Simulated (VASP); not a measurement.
Write the native input for VASP 6.6.1 that does the following.

```
Task                   : single point
Functional             : PBE
Potentials or basis    : VASP PAW PBE potentials, release 64 (Eu, Al, Ga_d)
Cutoff                 : 520 eV
k mesh                 : 4 × 4 × 4
Occupations            : gaussian, width 0.1 eV
Spin                   : collinear spin, ferromagnetic start
Starting moments       : [7.0, 7.0, 7.0, 0.0, 0.0] μB
Dipole correction      : no
Further INCAR settings : ALGO = Normal; EDIFF = 1e-06; NBANDS = 46
```

The structure of Eu3AlGa lies in POSCAR:

```
Eu3AlGa
1.0
    5.0608941300      0.0000000000      0.0000000000
    0.0000000000      5.0608941300      0.0000000000
    0.0000000000      0.0000000000      5.0608941300
Eu Al Ga
3 1 1
Direct
    0.0000000000      0.5000000000      0.5000000000
    0.5000000000      0.0000000000      0.5000000000
    0.5000000000      0.5000000000      0.0000000000
    0.0000000000      0.0000000000      0.0000000000
    0.5000000000      0.5000000000      0.5000000000
```

The cell was built from a structure type or drawn by symmetry, and may not be a known phase.

The input as run:

INCAR

```
SYSTEM = Eu3AlGa
ALGO     = Normal         ! electronic algorithm
EDIFF    = 1E-6           ! SCF threshold, eV
ENCUT    = 520            ! plane-wave cutoff, eV
GGA      = PE             ! functional
ISIF     = 2              ! what is computed and relaxed
ISMEAR   = 0              ! smearing method
ISPIN    = 2              ! spin polarisation
LASPH    = .True.         ! aspherical terms in the spheres
LCHARG   = .False.        ! write CHGCAR
LMAXMIX  = 6              ! l up to which the mixer works
LORBIT   = 11             ! projections on sites
LREAL    = .False.        ! projectors in reciprocal space
LWAVE    = .False.        ! write WAVECAR
MAGMOM   = 7 7 7 0 0      ! initial moments
NBANDS   = 46             ! bands
NELM     = 150            ! most SCF steps
PREC     = Accurate       ! precision mode
SIGMA    = 0.1            ! smearing width, eV
```

KPOINTS

```
k-points
0
Gamma
  4 4 4
  0 0 0
```

Potentials or basis: VASP PAW PBE potentials, release 64 (Eu, Al, Ga_d).

The run is started by

```sh
$ cat potpaw_PBE.64/Eu/POTCAR potpaw_PBE.64/Al/POTCAR potpaw_PBE.64/Ga_d/POTCAR > POTCAR
$ mpirun -np 1 vasp_std > vasp.out
```

It gave:

```json
{"Pressure": "17.9 GPa", "Net moment": "22.74 μB per cell", "Site moments": "Eu +6.68; Al +0.04; Ga +0.23 μB", "Valence electrons inside the program's atomic spheres": "Eu 14.92; Al 0.75; Ga 12.25"}
```

Caveat: the highest band isn't always empty, so the run may have too few bands; the cell stands under pressure.

Wall time 18 min on 1 thread of Intel(R) Xeon(R) Platinum 8375C CPU @ 2.90GHz (Ice Lake), with other jobs on the host, peak memory 0.37 GiB.

A closer look at the VASP input:

There is a warning in the output of the VASP run above:

```
Your highest band is occupied at some k-points! Unless you are
performing a calculation for an insulator or semiconductor, without
unoccupied bands, you have included TOO FEW BANDS!! Please increase
the parameter NBANDS in file INCAR to ensure that the highest band
is unoccupied at all k-points. It is always recommended to include
a few unoccupied bands to accelerate the convergence of
molecular-dynamics runs (even for insulators or semiconductors),
since the presence of unoccupied bands improves wavefunction
prediction and helps to suppress 'band-crossings'.
```

With 46 bands the highest one wasn't always empty. A run without an empty band can't tell whether further states should be occupied, and if they should, its results are off.

The run was repeated with this line in the INCAR, and nothing else changed:

```
NBANDS = 65
```

The warning no longer appears.

|  | first run | second run |
| --- | --- | --- |
| pressure (GPa) | 17.94 | 17.87 |
| size of the cell's net moment (μB) | 22.74 | 22.75 |

Here the values hardly move, which could only be known by checking.

Both runs used VASP 6.6.1, the later one in a build with local bug fixes. The second took 294 s on one core of an Intel Xeon Platinum 8375C, on a shared host.
